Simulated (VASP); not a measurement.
# Mg on the Ga site in a supercell of GaN, part 2 of 7

How easily does Mg on the Ga site form in GaN? The host is relaxed first, then a supercell is run with and without the defect. The start is a cell from a database of measured crystal structures.

VASP 6.6.1, plane waves and PAW; the level of theory is named at each step.

So far. Step 2 (The host at zero pressure): The run ended after 3 ionic steps, 0.043 eV below its first step, once forces and stress met EDIFFG = -0.02. The relaxed cell has a = 3.216, c = 5.241 Å (conventional setting).

The database entry behind the starting cell differs from later determinations by our own check (about 0.3 % short, ideal inner coordinate), so it need not match the best structure at ambient conditions.

### Step 3. Screening in the host

Level of this step: PBEsol; plane waves and PAW (Ga, N) (VASP).

Charged cells interact with their images through the host's screening, so the correction needs its dielectric constant.

The input, INCAR:

```
SYSTEM = GaN
PREC = Accurate
ENCUT = 400
EDIFF = 1E-08
NELM = 120
ISMEAR = 0
SIGMA = 0.05
LREAL = .FALSE.
ALGO = Normal
GGA = PS
NBANDS = 14
LWAVE = .FALSE.
LCHARG = .FALSE.
KPAR = 16
LASPH = .TRUE.
LEPSILON = .TRUE.
IBRION = 8
NSW = 1
```

The input, POSCAR:

```
GaN
1.0
    3.2161280088      0.0000000000      0.0000000000
   -1.6080640044      2.7852485574      0.0000000000
    0.0000000000      0.0000000000      5.2406460665
Ga N
2 2
Direct
    0.6666666667      0.3333333333      0.4992727197
    0.3333333333      0.6666666667      0.9992727197
    0.6666666667      0.3333333333      0.8757272803
    0.3333333333      0.6666666667      0.3757272803
```

The input, KPOINTS:

```
Automatic mesh
0
Gamma
8 8 4
0 0 0
```

The projector-augmented-wave data sets are Ga and N (PBE family, release 64).

Started as:

```console
> mpirun -np 16 vasp_std
```

What it wrote:

```text
[banner, memory and clock lines left out]
running   16 mpi-ranks, on    1 nodes
 distrk:  each k-point on    1 cores,   16 groups
 distr:  one band on    1 cores,    1 groups

 POSCAR found type information on POSCAR GaN
 POSCAR found :  2 types and       4 ions
 [... a notice as in an earlier step ...]

 [... a notice as in an earlier step ...]

 LDA part: xc-table for (Slater+PW92), standard interpolation
 POSCAR, INCAR and KPOINTS ok, starting setup
 FFT: planning ... GRIDC
 FFT: planning ... GRID_SOFT
 FFT: planning ... GRID
 WAVECAR not read
 entering main loop
       N       E                     dE             d eps       ncg     rms          rms(c)
DAV:   1     0.432935164353E+02    0.43294E+02   -0.63870E+03   840   0.821E+02
DAV:   2    -0.262583080591E+02   -0.69552E+02   -0.63584E+02  1164   0.177E+02
DAV:   3    -0.297791892935E+02   -0.35209E+01   -0.35030E+01  1098   0.426E+01
DAV:   4    -0.298053846998E+02   -0.26195E-01   -0.26188E-01   942   0.405E+00
DAV:   5    -0.298056878264E+02   -0.30313E-03   -0.30310E-03  1080   0.392E-01    0.123E+01
DAV:   6    -0.262770553915E+02    0.35286E+01   -0.97911E+00   948   0.222E+01    0.525E+00
DAV:   7    -0.262154541733E+02    0.61601E-01   -0.56966E-01   894   0.536E+00    0.306E+00
DAV:   8    -0.261488012343E+02    0.66653E-01   -0.67307E-02   906   0.218E+00    0.376E-01
DAV:   9    -0.261450715309E+02    0.37297E-02   -0.82694E-03  1068   0.690E-01    0.160E-01
DAV:  10    -0.261453287553E+02   -0.25722E-03   -0.90869E-04   870   0.210E-01    0.391E-02
DAV:  11    -0.261453209856E+02    0.77697E-05   -0.15593E-05  1116   0.312E-02    0.183E-02
DAV:  12    -0.261453206790E+02    0.30653E-06   -0.70012E-06   900   0.200E-02    0.426E-03
DAV:  13    -0.261453205431E+02    0.13596E-06   -0.14794E-07  1116   0.298E-03    0.402E-03
DAV:  14    -0.261453205818E+02   -0.38710E-07   -0.45846E-08   930   0.157E-03    0.141E-03
DAV:  15    -0.261453205992E+02   -0.17438E-07   -0.21847E-08   664   0.108E-03    0.166E-04
DAV:  16    -0.261453206036E+02   -0.43531E-08   -0.14333E-09   492   0.305E-04
   1 F= -.26145321E+02 E0= -.26145321E+02  d E =-.479564E-13
 Linear response reoptimize wavefunctions to high precision
DAV:   1    -0.261453206054E+02   -0.18190E-08   -0.40022E-10   666   0.135E-04
DAV:   2    -0.261453206054E+02    0.42292E-10   -0.65751E-11   474   0.571E-05
 Linear response G [H, r] |phi>, progress :
  Direction:   1
       N       E                     dE             d eps       ncg     rms
RMM:   1    -0.665464659170E+02   -0.66546E+02    0.62237E+01  2124   0.732E+01
RMM:   2    -0.575141529573E+02    0.90323E+01   -0.58005E+00  1426   0.170E+01
RMM:   3    -0.575534163238E+02   -0.39263E-01   -0.65534E-02  1527   0.164E+00
RMM:   4    -0.575543507095E+02   -0.93439E-03   -0.10864E-03  1596   0.232E-01
RMM:   5    -0.575543705647E+02   -0.19855E-04   -0.52647E-05  1587   0.373E-02
RMM:   6    -0.575543704984E+02    0.66320E-07   -0.45815E-06  1656   0.638E-03
RMM:   7    -0.575543702472E+02    0.25121E-06   -0.94165E-07  1563   0.120E-03
RMM:   8    -0.575543701706E+02    0.76574E-07   -0.88194E-07  1385   0.271E-04
RMM:   9    -0.575543701451E+02    0.25436E-07    0.11297E-08  1094   0.124E-04
RMM:  10    -0.575543701544E+02   -0.92674E-08   -0.97137E-08  1004   0.106E-04
 Linear response G [H, r] |phi>, progress :
  Direction:   2
       N       E                     dE             d eps       ncg     rms
RMM:   1    -0.739205409187E+02   -0.73921E+02   -0.39537E+01  2037   0.721E+01
RMM:   2    -0.682114893446E+02    0.57091E+01   -0.51054E+00  1441   0.159E+01
RMM:   3    -0.682587345081E+02   -0.47245E-01   -0.56967E-02  1498   0.153E+00
RMM:   4    -0.682599782849E+02   -0.12438E-02   -0.97727E-04  1621   0.222E-01
RMM:   5    -0.682600110476E+02   -0.32763E-04   -0.30585E-05  1614   0.353E-02
RMM:   6    -0.682600128475E+02   -0.17998E-05   -0.75264E-07  1678   0.619E-03
RMM:   7    -0.682600129303E+02   -0.82808E-07   -0.24220E-07  1596   0.117E-03
RMM:   8    -0.682600129437E+02   -0.13450E-07   -0.36164E-07  1374   0.276E-04
RMM:   9    -0.682600129458E+02   -0.20862E-08   -0.82852E-07  1137   0.134E-04
RMM:  10    -0.682600129383E+02    0.75249E-08   -0.19961E-06  1030   0.114E-04
RMM:  11    -0.682600129375E+02    0.83443E-09   -0.55071E-06   994   0.115E-04
RMM:  12    -0.682600129383E+02   -0.83718E-09   -0.29217E-06   964   0.115E-04
RMM:  13    -0.682600129358E+02    0.24920E-08   -0.42844E-06   898   0.116E-04
 Linear response G [H, r] |phi>, progress :
  Direction:   3
       N       E                     dE             d eps       ncg     rms
 LRF_COMMUTATOR internal error: the vector H(1)-e(1) S(1) |phi(0)> is not orthog
 onal to |phi(0)> (-1.008250861214560E-004,-3.018418848199644E-016)
 LRF_COMMUTATOR internal error: the vector H(1)-e(1) S(1) |phi(0)> is not orthog
 onal to |phi(0)> (-1.316399203758201E-004,-1.024679473216050E-014)
 LRF_COMMUTATOR internal error: the vector H(1)-e(1) S(1) |phi(0)> is not orthog
 LRF_COMMUTATOR internal error: the vector H(1)-e(1) S(1) |phi(0)> is not orthog
 onal to |phi(0)> (-1.257515990935373E-004,-5.568462357885551E-015)
 LRF_COMMUTATOR internal error: the vector H(1)-e(1) S(1) |phi(0)> is not orthog
 onal to |phi(0)> (-1.081631615242750E-004,1.820440499733511E-014)
 onal to |phi(0)> (-1.219834753333777E-004,-3.733124920302089E-015)
 LRF_COMMUTATOR internal error: the vector H(1)-e(1) S(1) |phi(0)> is not orthog
 onal to |phi(0)> (-1.298979362308172E-004,-1.007484026760430E-014)
 LRF_COMMUTATOR internal error: the vector H(1)-e(1) S(1) |phi(0)> is not orthog
 onal to |phi(0)> (-1.073525040173498E-004,-2.084270256386134E-015)
 LRF_COMMUTATOR internal error: the vector H(1)-e(1) S(1) |phi(0)> is not orthog
 onal to |phi(0)> (1.019707351596517E-004,-1.653191472605897E-015)
 LRF_COMMUTATOR internal error: the vector H(1)-e(1) S(1) |phi(0)> is not orthog
 onal to |phi(0)> (1.490194967286099E-004,1.055167238306343E-014)
 LRF_COMMUTATOR internal error: the vector H(1)-e(1) S(1) |phi(0)> is not orthog
 onal to |phi(0)> (1.099293682445615E-004,8.868773770931426E-016)
 LRF_COMMUTATOR internal error: the vector H(1)-e(1) S(1) |phi(0)> is not orthog
 onal to |phi(0)> (1.502586428781642E-004,1.174581265583896E-014)
 LRF_COMMUTATOR internal error: the vector H(1)-e(1) S(1) |phi(0)> is not orthog
 onal to |phi(0)> (1.262259353709584E-004,1.047339298620997E-015)
 LRF_COMMUTATOR internal error: the vector H(1)-e(1) S(1) |phi(0)> is not orthog
 onal to |phi(0)> (1.262643147722873E-004,1.258585249908073E-014)
 LRF_COMMUTATOR internal error: the vector H(1)-e(1) S(1) |phi(0)> is not orthog
 onal to |phi(0)> (-1.162386429948976E-004,4.706304790325078E-015)
[...]
change of polarisation eV/A/(eV/A) component  1 :     1.307    -0.145     0.000
 dielectric tensor                  component  1 :     6.037    -0.559     0.000
 Linear response to external field, progress :
  Direction:   2
       N       E                     dE             d eps       ncg     rms          rms(c)
RMM:   1    -0.635395353658E+00   -0.63540E+00   -0.30880E+00  4534   0.345E+00
RMM:   2    -0.677221958961E+00   -0.41827E-01   -0.14785E-02  3705   0.568E-01    0.136E+00
RMM:   3    -0.668845884520E+00    0.83761E-02   -0.56518E-03  3661   0.501E-01    0.796E-01
RMM:   4    -0.698430314206E+00   -0.29584E-01   -0.99579E-03  3781   0.693E-01    0.572E-02
RMM:   5    -0.700132970347E+00   -0.17027E-02   -0.16109E-04  3977   0.804E-02    0.153E-02
RMM:   6    -0.700593440351E+00   -0.46047E-03   -0.48015E-06  4048   0.156E-02    0.298E-03
RMM:   7    -0.700686212754E+00   -0.92772E-04   -0.17221E-07  4062   0.334E-03    0.120E-03
RMM:   8    -0.700741202787E+00   -0.54990E-04    0.44822E-07  4041   0.214E-03    0.294E-04
RMM:   9    -0.700739490734E+00    0.17121E-05    0.64901E-07  4027   0.404E-04    0.107E-04
RMM:  10    -0.700740540397E+00   -0.10497E-05   -0.13996E-08  3598   0.135E-04    0.140E-05
RMM:  11    -0.700740265436E+00    0.27496E-06   -0.33298E-08  2294   0.329E-05    0.446E-06
 change of polarisation eV/A/(eV/A) component  2 :    -0.238     1.307    -0.000
 dielectric tensor                  component  2 :    -0.918     6.037    -0.000
 Linear response to external field, progress :
  Direction:   3
       N       E                     dE             d eps       ncg     rms          rms(c)
RMM:   1    -0.665636459498E+00   -0.66564E+00   -0.33520E+00  1718   0.338E+00
RMM:   2    -0.702582224974E+00   -0.36946E-01   -0.13298E-02  1402   0.526E-01    0.136E+00
RMM:   3    -0.694597235718E+00    0.79850E-02   -0.49527E-03  1362   0.478E-01    0.797E-01
RMM:   4    -0.724508210847E+00   -0.29911E-01   -0.88353E-03  1361   0.671E-01    0.558E-02
RMM:   5    -0.725825970703E+00   -0.13178E-02   -0.15063E-04  1501   0.768E-02    0.254E-02
RMM:   6    -0.726668576654E+00   -0.84261E-03   -0.81096E-06  1470   0.231E-02    0.238E-03
RMM:   7    -0.726767948607E+00   -0.99372E-04   -0.21012E-07  1492   0.307E-03    0.114E-03
RMM:   8    -0.726797369040E+00   -0.29420E-04   -0.66724E-08  1477   0.172E-03    0.282E-04
RMM:   9    -0.726801246594E+00   -0.38776E-05    0.37073E-09  1493   0.471E-04    0.500E-05
RMM:  10    -0.726801001853E+00    0.24474E-06   -0.52545E-09  1235   0.892E-05    0.164E-05
RMM:  11    -0.726800784789E+00    0.21706E-06   -0.25709E-08   803   0.390E-05    0.674E-06
 change of polarisation eV/A/(eV/A) component  3 :    -0.114    -0.086     1.359
 dielectric tensor                  component  3 :    -0.440    -0.332     6.238
 Linear response DOF=           4
 Linear response progress:
  Degree of freedom:   1/  4
       N       E                     dE             d eps       ncg     rms          rms(c)
RMM:   1    -0.822995837686E-02   -0.82300E-02   -0.33958E-03  7596   0.838E-01
RMM:   2    -0.783209794924E-02    0.39786E-03   -0.69234E-04  6302   0.172E-01    0.984E-02
RMM:   3    -0.765417478536E-02    0.17792E-03    0.24760E-05  6448   0.308E-02    0.575E-02
RMM:   4    -0.748349706648E-02    0.17068E-03    0.58134E-05  5999   0.356E-02    0.422E-03
RMM:   5    -0.748945408345E-02   -0.59570E-05    0.15826E-05  6538   0.548E-03    0.695E-04
RMM:   6    -0.749056339501E-02   -0.11093E-05    0.14110E-06  6732   0.675E-04    0.275E-04
RMM:   7    -0.749089863319E-02   -0.33524E-06    0.31648E-07  6757   0.289E-04    0.733E-05
RMM:   8    -0.749089346615E-02    0.51670E-08   -0.61722E-08  6950   0.533E-05    0.276E-05
 first order change of Fermi-energy   0.53014E-02
 force on displaced ion       1 direction 1 : -14.346  -0.002  -0.000
 Born effective charge ion    1 direction 1 :   2.685  -0.000   0.000
 Linear response progress:
  Degree of freedom:   2/  4
       N       E                     dE             d eps       ncg     rms          rms(c)
RMM:   1    -0.172036125547E-01   -0.17204E-01    0.92358E-03  2586   0.108E+00
RMM:   2    -0.145570985018E-01    0.26465E-02   -0.97123E-04  1593   0.283E-01    0.120E-01
RMM:   3    -0.140868581562E-01    0.47024E-03    0.31650E-04  1712   0.795E-02    0.689E-02
RMM:   4    -0.136695535919E-01    0.41730E-03    0.76345E-04  1799   0.767E-02    0.158E-02
RMM:   5    -0.137117243693E-01   -0.42171E-04    0.24909E-04  1779   0.232E-02    0.779E-03
RMM:   6    -0.137417170569E-01   -0.29993E-04    0.12674E-05  1754   0.513E-03    0.930E-04
RMM:   7    -0.137430590352E-01   -0.13420E-05    0.47162E-06  1795   0.114E-03    0.416E-04
RMM:   8    -0.137436612621E-01   -0.60223E-06    0.42129E-06  1790   0.487E-04    0.708E-05
RMM:   9    -0.137440103453E-01   -0.34908E-06    0.19103E-07  1847   0.754E-05    0.303E-05
RMM:  10    -0.137440342150E-01   -0.23870E-07   -0.38216E-07  1808   0.447E-05    0.533E-06
RMM:  11    -0.137440052304E-01    0.28985E-07   -0.12610E-07  1854   0.739E-06    0.218E-06
RMM:  12    -0.137439989963E-01    0.62341E-08   -0.12758E-08  1641   0.355E-06    0.613E-07
 first order change of Fermi-energy   0.71022E+00
 force on displaced ion       1 direction 3 :   0.000   0.000 -21.131
 Born effective charge ion    1 direction 3 :   0.000   0.000   2.828
 Linear response progress:
  Degree of freedom:   3/  4
       N       E                     dE             d eps       ncg     rms          rms(c)
RMM:   1    -0.226407923226E+00   -0.22641E+00    0.18602E-01  7162   0.300E+00
RMM:   2    -0.227839147215E+00   -0.14312E-02   -0.47457E-03  5888   0.433E-01    0.146E-01
RMM:   3    -0.228675299314E+00   -0.83615E-03   -0.41673E-04  5801   0.130E-01    0.805E-02
RMM:   4    -0.229879309121E+00   -0.12040E-02   -0.31649E-04  5546   0.109E-01    0.186E-02
RMM:   5    -0.229847669462E+00    0.31640E-04   -0.12464E-05  6627   0.229E-02    0.174E-03
RMM:   6    -0.229839824566E+00    0.78449E-05   -0.56421E-07  6826   0.245E-03    0.845E-04
RMM:   7    -0.229835796009E+00    0.40286E-05   -0.12463E-07  6747   0.943E-04    0.931E-05
RMM:   8    -0.229836163148E+00   -0.36714E-06   -0.57946E-08  6974   0.107E-04    0.440E-05
RMM:   9    -0.229836078506E+00    0.84642E-07    0.47267E-08  6920   0.550E-05    0.558E-06
RMM:  10    -0.229836101994E+00   -0.23488E-07   -0.13293E-08  7039   0.125E-05    0.166E-06
RMM:  11    -0.229836096978E+00    0.50168E-08    0.38556E-09  6179   0.600E-06    0.428E-07
 first order change of Fermi-energy  -0.82592E-02
 force on displaced ion       3 direction 1 : -14.495  -0.000  -0.000
 Born effective charge ion    3 direction 1 :  -2.694   0.000  -0.000
 Linear response progress:
  Degree of freedom:   4/  4
       N       E                     dE             d eps       ncg     rms          rms(c)
RMM:   1    -0.242642852917E+00   -0.24264E+00    0.19097E-01  1918   0.300E+00
RMM:   2    -0.242275978720E+00    0.36687E-03   -0.40506E-03  1531   0.423E-01    0.165E-01
RMM:   3    -0.242786709051E+00   -0.51073E-03   -0.78468E-04  1549   0.159E-01    0.887E-02
RMM:   4    -0.243659261158E+00   -0.87255E-03   -0.42444E-04  1602   0.100E-01    0.289E-02
RMM:   5    -0.243749914981E+00   -0.90654E-04   -0.86749E-06  1693   0.186E-02    0.961E-03
RMM:   6    -0.243785526726E+00   -0.35612E-04    0.51123E-06  1725   0.681E-03    0.146E-03
RMM:   7    -0.243781541080E+00    0.39856E-05    0.19090E-06  1723   0.208E-03    0.475E-04
RMM:   8    -0.243778051670E+00    0.34894E-05    0.26256E-07  1715   0.864E-04    0.206E-04
RMM:   9    -0.243778379705E+00   -0.32803E-06    0.95671E-08  1789   0.206E-04    0.298E-05
RMM:  10    -0.243778520625E+00   -0.14092E-06    0.55718E-08  1821   0.390E-05    0.111E-05
RMM:  11    -0.243778583919E+00   -0.63293E-07    0.31722E-08  1775   0.180E-05    0.170E-06
RMM:  12    -0.243778580265E+00    0.36540E-08   -0.12102E-08  1532   0.601E-06    0.667E-07
 first order change of Fermi-energy  -0.71077E+00
 force on displaced ion       3 direction 3 :  -0.000  -0.000 -18.805
 Born effective charge ion    3 direction 3 :  -0.000  -0.000  -2.832
 Born effective charges drift removed
 Linear response finished
```

The job ended after 79 s (16 MPI ranks of AMD EPYC 9R45, shared host; peak memory 5.2 GiB; 14 min of CPU time).

### Going back: too coarse a k mesh for the dielectric tensor

The dielectric tensor of the dielectric run in step 3 comes from a 8×8×4 mesh. It converges far more slowly with the k mesh than the energy does, because the transitions with the least energy weigh most and often lie in a small part of the zone. VASP doesn't warn of that, so only denser meshes can show it.

The rerun has a denser mesh (without the modes, to save time). Changes to INCAR:

```diff
-IBRION = 8
-NSW = 1
```

KPOINTS:

```
Automatic mesh
0
Gamma
16 16 8
0 0 0
```

The runs side by side:

| run | k mesh | ε∞ xx | ε∞ zz | wall time |
| --- | --- | --- | --- | --- |
| first run | 8×8×4 | 6.037 | 6.238 | 79 s |
| the same again | 8×8×4 | 6.037 | 6.238 | 2.6 min |
| test | 12×12×6 | 5.821 | 6.022 | 93 s |
| rerun | 16×16×8 | 5.795 | 5.980 | 2.3 min |

The last two rows agree within 0.042 in ε∞, so these results are converged in this setting to about that. The first run was on 16 MPI ranks of AMD EPYC 9R45 (Zen 5), shared host. The new runs used another build of VASP 6.6.1, on 16 MPI ranks of AMD EPYC (Zen 3) in a virtual machine, shared host.

ε∞ xx goes from 6.037 to 5.795 (-4.0 %) and ε∞ zz goes from 6.238 to 5.980 (-4.1 %). The new values replace the first ones. The other numbers above are still those of the first settings.

(Continued in part 3 of 7.)

[Lines on the potential files, build, host, timing and source positions are cut from VASP's logs without a mark.]

[Logs are printed without paths, hosts, clocks, repeated set-up lines and the standing remarks that a program may print on its own settings, such as how far it seeks lower states.]

[Hosts, paths, dates, database ids (printed as entryN), source tags and the programs' standing remarks are cut or masked in the printed files.]

[In band tables of VASP the shares of atoms and orbitals are scaled to a sum of 1 inside the atoms' spheres.]

[Runs that stopped without an error message from VASP are left out.]
